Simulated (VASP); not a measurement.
# MgBe2S3 (Cmmm) in VASP: notebook, part 2 of 2

VASP 6.6.1.

## 3. Relaxation of cell and atoms, PBE

Input file INCAR:

```
SYSTEM = MgBe2S3
PREC = Accurate
ENCUT = 750
EDIFF = 1E-7
ISMEAR = 0
SIGMA = 0.1
LREAL = .False.
LASPH = .True.
NELM = 120
ALGO = Normal
ISIF = 3
LWAVE = .False.
LCHARG = .False.
GGA = PE
IBRION = 2
NSW = 90
EDIFFG = -0.04
GGA_COMPAT = .False.
NELMIN = 4
```

Input file KPOINTS:

```
regular mesh
0
Gamma
  4 4 4
  0 0 0
```

Input file POSCAR:

```
MgBe2S3
1.0
    2.6987739400     -4.5323429500      0.0000000000
    2.6987739400      4.5323429500      0.0000000000
    0.0000000000      0.0000000000      4.1876032100
Mg Be S
1 2 3
Direct
    0.0000000000      0.0000000000      0.0000000000
    0.5000000000      0.0000000000      0.5000000000
    0.0000000000      0.5000000000      0.5000000000
    0.6610916900      0.3389083100      0.0000000000
    0.3389083100      0.6610916900      0.0000000000
    0.5000000000      0.5000000000      0.5000000000
```

Potentials or basis: VASP PAW PBE potentials, release 64 (Mg_sv, Be, S).

Run with:

```sh
cat potpaw_PBE.64/Mg_sv/POTCAR potpaw_PBE.64/Be/POTCAR potpaw_PBE.64/S/POTCAR > POTCAR
mpirun -np 1 vasp_std > vasp.out
```

OUTCAR:

```text
SYSTEM = MgBe2S3
   PREC = Accurate
   ENCUT = 750
   EDIFF = 1E-7
   ISMEAR = 0
   LREAL = .False.
   LASPH = .True.
   NELM = 120
   ISIF = 3
   GGA = PE
   IBRION = 2
   NSW = 90
   EDIFFG = -0.04
   NELMIN = 4

 ion  position               nearest neighbor table
   1  0.000  0.000  0.000-
   2  0.500  0.000  0.500-
   3  0.000  0.500  0.500-
   4  0.661  0.339  0.000-   6 2.55   6 2.55
   5  0.339  0.661  0.000-   6 2.55   6 2.55
   6  0.500  0.500  0.500-   4 2.55   5 2.55   4 2.55   5 2.55

  LATTYP: Found a base centered orthorhombic cell.
 ALAT       =     5.3975478800
 B/A-ratio  =     1.6794081501
 C/A-ratio  =     0.7758343794

  Lattice vectors:

 A1 = (   2.6987739400,  -4.5323429500,   0.0000000000)
 A2 = (   2.6987739400,   4.5323429500,   0.0000000000)
 A3 = (   0.0000000000,   0.0000000000,   4.1876032100)

Analysis of symmetry for initial positions (statically):
[... 783 lines left out ...]
     19       9.9925      0.00000
     20      10.4176      0.00000

[... ionic steps 4 to 27 ...]

--------------------------------------- Ionic step       28  -------------------------------------------

 number of electron      32.0000007 magnetization

------------------------ aborting loop because EDIFF is reached ----------------------------------------
[... 75 lines left out ...]
--------------------------------------- Ionic step       30  -------------------------------------------

 number of electron      32.0000006 magnetization

 Free energy of the ion-electron system (eV)
  ---------------------------------------------------
  ext. energy  EPLUGINS =         0.00000000
  ---------------------------------------------------
  free energy    TOTEN  =       -21.88632857 eV

  energy without entropy =      -21.87435121  energy(sigma->0) =      -21.88033989

 E-fermi :   5.3482     XC(G=0):  -9.8297

 val. band max:        5.3260560824   @ k =   0.5000   0.0000   0.2500
 cond. band min:       5.3527358672   @ k =   0.2500   0.2500   0.0000
 fundamental gap:      0.0266797848
 Fermi energy:         5.3481847423

 k-point     1 :       0.0000    0.0000    0.0000
  band No.  band energies     occupation
      1     -71.4402      2.00000
      2     -38.2977      2.00000
      3     -38.2378      2.00000
      4     -38.1802      2.00000
      5      -9.7846      2.00000
      6      -7.8262      2.00000
[... 505 lines left out ...]
  FREE ENERGIE OF THE ION-ELECTRON SYSTEM (eV)
  ---------------------------------------------------
  free  energy   TOTEN  =       -21.8863285668 eV

  energy  without entropy=      -21.8743512113  energy(sigma->0) =      -21.88033989

 reached required accuracy - stopping structural energy minimisation
```

OSZICAR:

```text
N       E                     dE             d eps       ncg     rms          rms(c)
DAV:   1     0.209837052770E+03    0.20984E+03   -0.19245E+04   984   0.197E+03
[... 338 lines left out ...]
DAV:   2    -0.218867435217E+02    0.20951E-02   -0.82458E-03   968   0.790E-01    0.203E-01
DAV:   3    -0.218863528590E+02    0.39066E-03   -0.10893E-03   956   0.294E-01    0.861E-02
DAV:   4    -0.218863194975E+02    0.33362E-04   -0.29476E-04  1228   0.112E-01    0.358E-02
DAV:   5    -0.218863236137E+02   -0.41162E-05   -0.15598E-05  1080   0.364E-02    0.191E-02
DAV:   6    -0.218863276013E+02   -0.39876E-05   -0.10369E-05  1136   0.203E-02    0.832E-03
DAV:   7    -0.218863285721E+02   -0.97083E-06   -0.89622E-07  1232   0.765E-03    0.238E-03
DAV:   8    -0.218863285668E+02    0.53042E-08   -0.43853E-08   580   0.223E-03
  30 F= -.21886329E+02 E0= -.21880340E+02  d E =-.526107E-03
```

CONTCAR:

```text
MgBe2S3
   1.00000000000000
     2.0300433094288755   -6.9739589021791799    0.0000000000000000
     2.0300433094288755    6.9739589021791799    0.0000000000000000
     0.0000000000000000    0.0000000000000000    3.2713623434921235
  Mg              Be              S
     1     2     3
Direct
     0.0000000000000000    0.0000000000000000    0.0000000000000000
     0.5000000000000000    0.0000000000000000    0.5000000000000000
     0.0000000000000000    0.5000000000000000    0.5000000000000000
     0.6731038481404752    0.3268961518595253    1.0000000000000000
     0.3268961518595253    0.6731038481404752    0.0000000000000000
     0.5000000000000000    0.5000000000000000    0.5000000000000000

  0.00000000E+00  0.00000000E+00  0.00000000E+00
  0.00000000E+00  0.00000000E+00  0.00000000E+00
  0.00000000E+00  0.00000000E+00  0.00000000E+00
  0.00000000E+00  0.00000000E+00  0.00000000E+00
  0.00000000E+00  0.00000000E+00  0.00000000E+00
  0.00000000E+00  0.00000000E+00  0.00000000E+00
```

Wall time 24 min (1 thread of AMD EPYC 7R43 (Zen 3), shared host); peak memory 0.33 GiB.

Results:

- Free energy: -21.8863 eV
- Relaxed volume: 15.44 Å³/atom
- Relaxed cell: a = 7.263 Å, b = 7.263 Å, c = 3.271 Å, α = 90.00°, β = 90.00°, γ = 147.54°
- Space group after relaxing (to 0.1 Å): Cmmm (No. 65)
- Energy gained by relaxing: 571.2 meV/atom
- Ionic steps: 30
- Pressure after relaxing: 0.0 GPa
- Largest force after relaxing: 0.009 eV/Å
- Band gap on the k mesh: zero (bands 16 and 17 overlap by 0.73 eV)

Forces in eV/Å, atoms in the order of the input:
```
Mg   0.000  0.000  0.000
Be   0.000  0.000  0.000
Be   0.000  0.000  0.000
S    0.000  0.009  0.000
S    0.000 -0.009  0.000
S    0.000  0.000  0.000
```

Step by step:
| step | energy change (eV) | largest force (eV/Å) | pressure (GPa) | volume (Å³) |
| --- | --- | --- | --- | --- |
| 1 | 0.0000 | 1.6183 | -5.89 | 102.44 |
| 2 | -0.6123 | 1.2426 | -1.77 | 93.35 |
| 3 | -0.7865 | 0.2277 | 4.03 | 85.87 |
| 4 | -0.7899 | 0.3585 | 3.15 | 86.82 |
| 5 | -0.9057 | 0.2601 | 1.16 | 89.16 |
| 6 | -0.9192 | 0.5416 | 0.32 | 90.27 |
| 7 | -0.9830 | 0.6173 | -0.55 | 91.33 |
| 8 | -1.2170 | 0.5751 | -2.74 | 94.32 |
| 9 | -1.5400 | 0.1201 | -4.77 | 99.41 |
| 10 | -1.5446 | 0.3996 | -4.99 | 100.68 |
| 11 | -1.5499 | 0.2608 | -4.89 | 100.04 |
| 12 | -1.5664 | 0.3049 | -4.88 | 100.10 |
| 13 | -1.6075 | 0.4339 | -4.83 | 100.24 |
| 14 | -1.6479 | 0.6325 | -4.77 | 100.41 |
| 15 | -1.7137 | 0.6543 | -4.53 | 99.68 |
| 16 | -1.8985 | 0.8013 | -3.49 | 97.46 |
| 17 | -2.2036 | 1.2255 | -1.02 | 92.91 |
| 18 | -2.0749 | 2.8719 | 9.08 | 83.43 |
| 19 | -2.2973 | 1.7665 | 2.01 | 89.30 |
| 20 | -2.4681 | 1.7487 | 1.77 | 89.30 |
| 21 | -2.9146 | 1.7086 | 2.34 | 89.03 |
| 22 | -3.0187 | 0.3140 | 7.53 | 87.28 |
| 23 | -3.2041 | 1.0431 | 4.08 | 88.23 |
| 24 | -3.3940 | 0.2542 | 0.18 | 92.67 |
| 25 | -3.3980 | 0.1252 | -0.43 | 93.44 |
| 26 | -3.4235 | 0.0679 | 0.05 | 92.87 |
| 27 | -3.4247 | 0.1232 | 0.19 | 92.71 |
| 28 | -3.4265 | 0.0559 | -0.18 | 92.91 |
| 29 | -3.4265 | 0.0392 | -0.28 | 92.96 |
| 30 | -3.4271 | 0.0094 | -0.04 | 92.63 |

Final structure:
```yaml
crystal:
  lattice:
    - [2.03004, -6.97396, 0.00000]
    - [2.03004, 6.97396, 0.00000]
    - [0.00000, 0.00000, 3.27136]
  atoms:
    - { symbol: Mg, position: [0.00000, 0.00000, 0.00000] }
    - { symbol: Be, position: [0.50000, 0.00000, 0.50000] }
    - { symbol: Be, position: [0.00000, 0.50000, 0.50000] }
    - { symbol: S, position: [0.67310, 0.32690, 0.00000] }
    - { symbol: S, position: [0.32690, 0.67310, 0.00000] }
    - { symbol: S, position: [0.50000, 0.50000, 0.50000] }
```

Levels at points of the mesh, in eV from the Fermi level:
| k point | band 13 | band 14 | band 15 | band 16 | band 17 | band 18 | band 19 | band 20 |
| --- | --- | --- | --- | --- | --- | --- | --- | --- |
| (0.00, 0.00, 0.00) | -1.55 | -1.33 | -1.17 | -0.58 | 0.14 | 1.57 | 2.10 | 4.58 |
| (0.50, 0.00, 0.00) | -2.46 | -2.21 | -0.35 | 0.14 | 2.45 | 3.11 | 3.48 | 4.66 |
| (0.50, 0.50, 0.00) | -2.29 | -1.69 | -0.75 | 0.03 | 0.43 | 1.40 | 2.40 | 3.73 |
| (0.00, 0.00, 0.50) | -2.09 | -2.09 | -2.01 | -1.18 | 0.45 | 2.77 | 3.62 | 4.50 |
| (0.50, 0.00, 0.50) | -3.65 | -2.03 | -1.71 | -0.47 | -0.30 | 0.59 | 1.72 | 4.74 |
| (0.50, 0.50, 0.50) | -2.38 | -2.11 | -1.09 | -0.49 | -0.47 | 3.17 | 3.94 | 4.35 |

Caveat: the k points lie up to 0.48 Å⁻¹ apart in the final cell, too coarse for converged energies and pressures of a metal; semilocal functionals underestimate gaps, so a narrow gap can read as zero; a cell axis changed by over 15 % at a fixed basis, so the end point is rough.

The «fundamental gap» in VASP's log is the distance between the sampled levels on either side of the Fermi energy, which even a metal has on a finite mesh.
